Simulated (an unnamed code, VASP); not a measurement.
# SrP2Pb2: VASP beside the unnamed code

Wanted: the spread between two codes on one cell, functional and k mesh. The cell is invented: As first built, before any earlier steps moved the atoms or strained the cell (in the runner's words): it takes the EuCd2P2 structure with some of its atoms replaced by other elements, volume scaled by an estimate. It may not be a known or stable phase. The cell is taken from a series of VASP runs on this material, whose earlier steps may have relaxed, scaled or displaced it; both programs get it as it stands. Other levels of theory on this material are compared in a session of their own. Valence electrons are named where the data sets of a main pair hold unlike numbers.

Method: plane waves, with VASP 6.6.1 beside it; PBE with D3(BJ), in the unnamed code.

**1. The structure**

Symmetry: P-3m1, No. 164, trigonal system. Conventional cell: a = 4.130 Å, b = 4.130 Å, c = 9.611 Å, α = 90.00°, β = 90.00°, γ = 120.00°. Nearest to Pb lie 3 P at 2.78 Å. Nearest to Sr lie 6 P at 3.04 Å. Nearest to P lie 3 Pb at 2.78 Å and 3 Sr at 3.04 Å. As first built, before any earlier steps moved the atoms or strained the cell (in the runner's words): sites of the EuCd2P2 structure (space group 164) filled with other elements, volume scaled by an estimate. Farther neighbours are not listed.

As a file:

```cif
data_structure
_symmetry_space_group_name_H-M 'P 1'
_symmetry_Int_Tables_number 1
_cell_length_a 4.1300
_cell_length_b 4.1300
_cell_length_c 9.6114
_cell_angle_alpha 90.000
_cell_angle_beta 90.000
_cell_angle_gamma 120.000
_cell_volume 141.98
loop_
_atom_site_label
_atom_site_type_symbol
_atom_site_fract_x
_atom_site_fract_y
_atom_site_fract_z
_atom_site_occupancy
Pb1 Pb 0.66667 0.33333 0.34466 1
Pb2 Pb 0.33333 0.66667 0.65534 1
Sr3 Sr 0.00000 0.00000 0.00000 1
P4 P 0.66667 0.33333 0.80446 1
P5 P 0.33333 0.66667 0.19554 1
```

**2. VASP: band structure, PBE with D3(BJ)**

Levels along a path test the potential and the projectors away from the mesh points.

Lines of VASP's logs that name or quote its potential files are left out.

File INCAR:

```
SYSTEM = SrP2Pb2
PREC = Accurate
ENCUT = 400
EDIFF = 1E-06
NELM = 100
ISMEAR = -1
SIGMA = 0.05
LREAL = .FALSE.
ALGO = Normal
GGA = PE
IVDW = 12
NBANDS = 39
LORBIT = 11
LWAVE = .FALSE.
LCHARG = .FALSE.
KPAR = 2
```

File POSCAR:

```
SrP2Pb2
1.0
    4.1300093799      0.0000000000      0.0000000000
   -2.0650046900      3.5766934633      0.0000000000
    0.0000000000      0.0000000000      9.6113585965
Pb Sr P
2 1 2
Direct
    0.6666666700      0.3333333300      0.3446614700
    0.3333333300      0.6666666700      0.6553385300
    0.0000000000      0.0000000000      0.0000000000
    0.6666666700      0.3333333300      0.8044597831
    0.3333333300      0.6666666700      0.1955402169
```

File KPOINTS:

```
Automatic mesh
0
Gamma
6 6 3
0 0 0
```

File KPOINTS_OPT:

```
Line mode
16
Line-mode
Reciprocal
  0.00000000   0.00000000   0.00000000 GAMMA
  0.50000000   0.00000000   0.00000000 M

  0.50000000   0.00000000   0.00000000 M
  0.33333333   0.33333333   0.00000000 K

  0.33333333   0.33333333   0.00000000 K
  0.00000000   0.00000000   0.00000000 GAMMA

  0.00000000   0.00000000   0.00000000 GAMMA
  0.00000000   0.00000000   0.50000000 A

  0.00000000   0.00000000   0.50000000 A
  0.50000000   0.00000000   0.50000000 L

  0.50000000   0.00000000   0.50000000 L
  0.33333333   0.33333333   0.50000000 H

  0.33333333   0.33333333   0.50000000 H
  0.00000000   0.00000000   0.50000000 A

  0.50000000   0.00000000   0.50000000 L
  0.50000000   0.00000000   0.00000000 M

  0.33333333   0.33333333   0.00000000 K
  0.33333333   0.33333333   0.50000000 H
```

Potentials, in the order of the species: Pb_d, Sr_sv and P (PBE family, release 64).

Command:

```bash
$ mpirun -np 2 vasp_std
```

Numbers of over 12 decimals in the logs are rounded to 6 here.

The program printed:

```text
[banner, memory and clock lines left out]
running    2 mpi-ranks, on    1 nodes
 distrk:  each k-point on    1 cores,    2 groups
 distr:  one band on    1 cores,    1 groups

 POSCAR found type information on POSCAR PbSrP
 POSCAR found :  3 types and       5 ions
 LDA part: xc-table for (Slater+PW92), standard interpolation
 POSCAR, INCAR and KPOINTS ok, starting setup
 FFT: planning ... GRIDC
 FFT: planning ... GRID_SOFT
 FFT: planning ... GRID
 WAVECAR not read
 entering main loop
       N       E                     dE             d eps       ncg     rms          rms(c)
DAV:   1     0.431103993055E+03    0.43110E+03   -0.18399E+04  1326   0.106E+03
DAV:   2     0.166687078187E+02   -0.41444E+03   -0.38914E+03  1375   0.312E+02
DAV:   3    -0.214570657429E+02   -0.38126E+02   -0.36857E+02  1750   0.113E+02
DAV:   4    -0.235992085858E+02   -0.21421E+01   -0.21272E+01  2108   0.257E+01
DAV:   5    -0.237042779074E+02   -0.10507E+00   -0.10488E+00  2017   0.403E+00    0.220E+01
DAV:   6    -0.219430116446E+02    0.17613E+01   -0.11825E+00  1789   0.945E+00    0.103E+01
DAV:   7    -0.220018693466E+02   -0.58858E-01   -0.96308E-01  1781   0.300E+00    0.333E+00
DAV:   8    -0.219955450240E+02    0.63243E-02   -0.60269E-02  1873   0.290E+00    0.673E-01
DAV:   9    -0.219936503279E+02    0.18947E-02   -0.15497E-02  1804   0.982E-01    0.232E-01
DAV:  10    -0.219936619809E+02   -0.11653E-04   -0.20915E-03  1707   0.357E-01    0.821E-02
DAV:  11    -0.219939180008E+02   -0.25602E-03   -0.90014E-04  1604   0.117E-01    0.749E-02
DAV:  12    -0.219939629449E+02   -0.44944E-04   -0.10599E-04  2009   0.456E-02    0.358E-02
DAV:  13    -0.219939835639E+02   -0.20619E-04   -0.28750E-05  1596   0.251E-02    0.717E-03
DAV:  14    -0.219939839013E+02   -0.33735E-06   -0.18054E-06  1514   0.612E-03
   1 F= -.23711482E+02 E0= -.23710584E+02  d E =-.179531E-02
 Start KPOINTS_OPT (optional k-point list driver)
k-point batch [1-17\144]
       N       E                     dE             ncg
DAV:   1     0.167930529154E+04   -0.87617E+04     1326
DAV:   2    -0.538005080828E+04   -0.70594E+04     1368
DAV:   3    -0.606068828189E+04   -0.68064E+03     1698
DAV:   4    -0.610019849367E+04   -0.39510E+02     2021
DAV:   5    -0.610198232215E+04   -0.17838E+01     2141
DAV:   6    -0.610201499660E+04   -0.32674E-01     1934
DAV:   7    -0.610201529275E+04   -0.29615E-03     1974
DAV:   8    -0.610201530295E+04   -0.10192E-04     1719
DAV:   9    -0.610201530317E+04   -0.22508E-06     1114
[...]
k-point batch [137-144\144]
       N       E                     dE             ncg
DAV:   1     0.127112082143E+05   -0.10251E+05      624
DAV:   2     0.944710166459E+04   -0.32641E+04      645
DAV:   3     0.915659313256E+04   -0.29051E+03      832
DAV:   4     0.914057880449E+04   -0.16014E+02     1017
DAV:   5     0.913991596223E+04   -0.66284E+00      877
DAV:   6     0.913990180330E+04   -0.14159E-01     1001
DAV:   7     0.913990165168E+04   -0.15161E-03      837
DAV:   8     0.913990164337E+04   -0.83143E-05      882
DAV:   9     0.913990164326E+04   -0.11141E-06      549
```

Hardware: 2 MPI ranks of AMD EPYC 7R43 (Zen 3), shared host.

From OUTCAR (step 2):

```text
ion  position               nearest neighbor table
   1  0.667  0.333  0.345-   5 2.78   5 2.78   5 2.78   2 3.82   2 3.82   2 3.82   3 4.08   3 4.08
                             3 4.08
   2  0.333  0.667  0.655-   4 2.78   4 2.78   4 2.78   1 3.82   1 3.82   1 3.82   3 4.08   3 4.08
                             3 4.08
   3  0.000  0.000  0.000-   4 3.04   5 3.04   4 3.04   5 3.04   4 3.04   5 3.04   1 4.08   2 4.08
                             2 4.08   1 4.08   1 4.08   2 4.08
   4  0.667  0.333  0.804-   2 2.78   2 2.78   2 2.78   3 3.04   3 3.04   3 3.04
   5  0.333  0.667  0.196-   1 2.78   1 2.78   1 2.78   3 3.04   3 3.04   3 3.04

  LATTYP: Found a hexagonal cell.
 ALAT       =     4.1300093799
 C/A-ratio  =     2.3272001859

 Subroutine GETGRP returns: Found 12 space group operations
 (whereof 12 operations were pure point group operations)

The static configuration has the point symmetry D_3d.

 Found     17 irreducible k-points:

   k-points           NKPTS =     17   k-points in BZ     NKDIM =     17   number of bands    NBANDS=     39

   dimension x,y,z NGX =    28 NGY =   28 NGZ =   64
   dimension x,y,z NGXF=    56 NGYF=   56 NGZF=  128

   ENCUT  =  400.0 eV  29.40 Ry    5.42 a.u.   6.73  6.73 15.67*2*pi/ulx,y,z

   NELECT =      48.0000    total number of electrons

 k-points in reciprocal lattice and weights: Automatic mesh
   0.00000000  0.00000000  0.00000000       0.009
   0.16666667  0.00000000  0.00000000       0.056
   0.33333333  0.00000000  0.00000000       0.056
   0.50000000  0.00000000  0.00000000       0.028
   0.16666667  0.16666667  0.00000000       0.056
   0.33333333  0.16666667  0.00000000       0.111
   0.33333333  0.33333333  0.00000000       0.019
   0.00000000  0.00000000  0.33333333       0.019
   0.16666667  0.00000000  0.33333333       0.056
[...]
-0.16666667  0.50000000  0.33333333       0.111
   0.33333333  0.33333333  0.33333333       0.037

 average (electrostatic) potential at core
       1 -92.3050       2 -92.3050       3 -35.8250       4 -82.9697       5 -82.9697

 E-fermi :   5.3639

 k-point     1 :       0.0000    0.0000    0.0000
  band No.  band energies     occupation
    ...
     20       3.7864      2.00000
     21       3.7864      2.00000
     22       4.3729      2.00000
     23       4.3729      2.00000
     24       5.3256      1.36529
     25       5.5192      0.08569
     26       7.4409      0.00000
     27       7.4409      0.00000
     28       7.7702      0.00000
     29       8.4697      0.00000
    ...

 k-point     2 :       0.1667    0.0000    0.0000
  band No.  band energies     occupation
    ...
     20       3.2591      2.00000
     21       3.3084      2.00000
     22       3.5666      2.00000
     23       3.9414      2.00000
     24       4.5904      2.00000
     25       6.3779      0.00000
     26       7.1750      0.00000
     27       7.6099      0.00000
     28       7.9826      0.00000
     29       8.4316      0.00000
    ...

 k-point     3 :       0.3333    0.0000    0.0000
  band No.  band energies     occupation
    ...
     20       2.3921      2.00000
     21       3.1587      2.00000
     22       3.3250      2.00000
     23       3.4362      2.00000
     24       3.8766      2.00000
     25       5.9262      0.00003
     26       6.8125      0.00000
     27       7.2495      0.00000
     28       7.8590      0.00000
     29       7.8932      0.00000
    ...

 Edisp (eV)   -1.71750

  Total      -0.01393    -0.01393    -0.01396     0.00000     0.00000     0.00000
  in kB      -0.15724    -0.15724    -0.15752     0.00000     0.00000     0.00000
  external pressure =       -0.16 kB  Pullay stress =        0.00 kB

  energy-cutoff  :      400.00
  volume of cell :      141.98
      direct lattice vectors                 reciprocal lattice vectors
     4.130009380  0.000000000  0.000000000     0.242130201  0.139793920  0.000000000
    -2.065004690  3.576693463  0.000000000     0.000000000  0.279587840  0.000000000
     0.000000000  0.000000000  9.611358597     0.000000000  0.000000000  0.104043564

 POSITION                                       TOTAL-FORCE (eV/Angst)
 -----------------------------------------------------------------------------------
      2.06500      1.19223      3.31266         0.000000      0.000000     -0.008718
     -0.00000      2.38446      6.29869        -0.000000      0.000000      0.008718
      0.00000      0.00000      0.00000         0.000000      0.000000      0.000000
      2.06500      1.19223      7.73195        -0.000000      0.000000     -0.006610
     -0.00000      2.38446      1.87941         0.000000      0.000000      0.006610
 -----------------------------------------------------------------------------------
    total drift:                                0.000000     -0.000000      0.000000

  FREE ENERGIE OF THE ION-ELECTRON SYSTEM (eV)
  ---------------------------------------------------
  free  energy   TOTEN  =       -23.7114815564 eV

  energy  without entropy=      -23.7096862487  energy(sigma->0) =      -23.71058390

 total charge
# of ion       s       p       d       tot
------------------------------------------
    1        1.392   0.742   9.823  11.957
    2        1.392   0.742   9.823  11.957
    3        2.016   5.769   0.251   8.036
    4        1.050   1.461   0.000   2.511
    5        1.050   1.461   0.000   2.511
--------------------------------------------------
tot          6.902  10.174  19.897  36.972

[... 3 further parts left out ...]
```

Spin-orbit coupling is off here; with elements this heavy it splits and shifts levels by tenths of an eV or more.

[end of part 1 of 2]

[Lines on the potential files, build, host, timing and source positions are cut from VASP's logs without a mark.]

[Logs are printed without paths, hosts, clocks, repeated set-up lines and the standing remarks that a program may print on its own settings, such as how far it seeks lower states.]

[Hosts, paths, dates, database ids (printed as entryN), source tags and the programs' standing remarks are cut or masked in the printed files.]

[VASP runs that did not converge can be left out without a line of their own.]
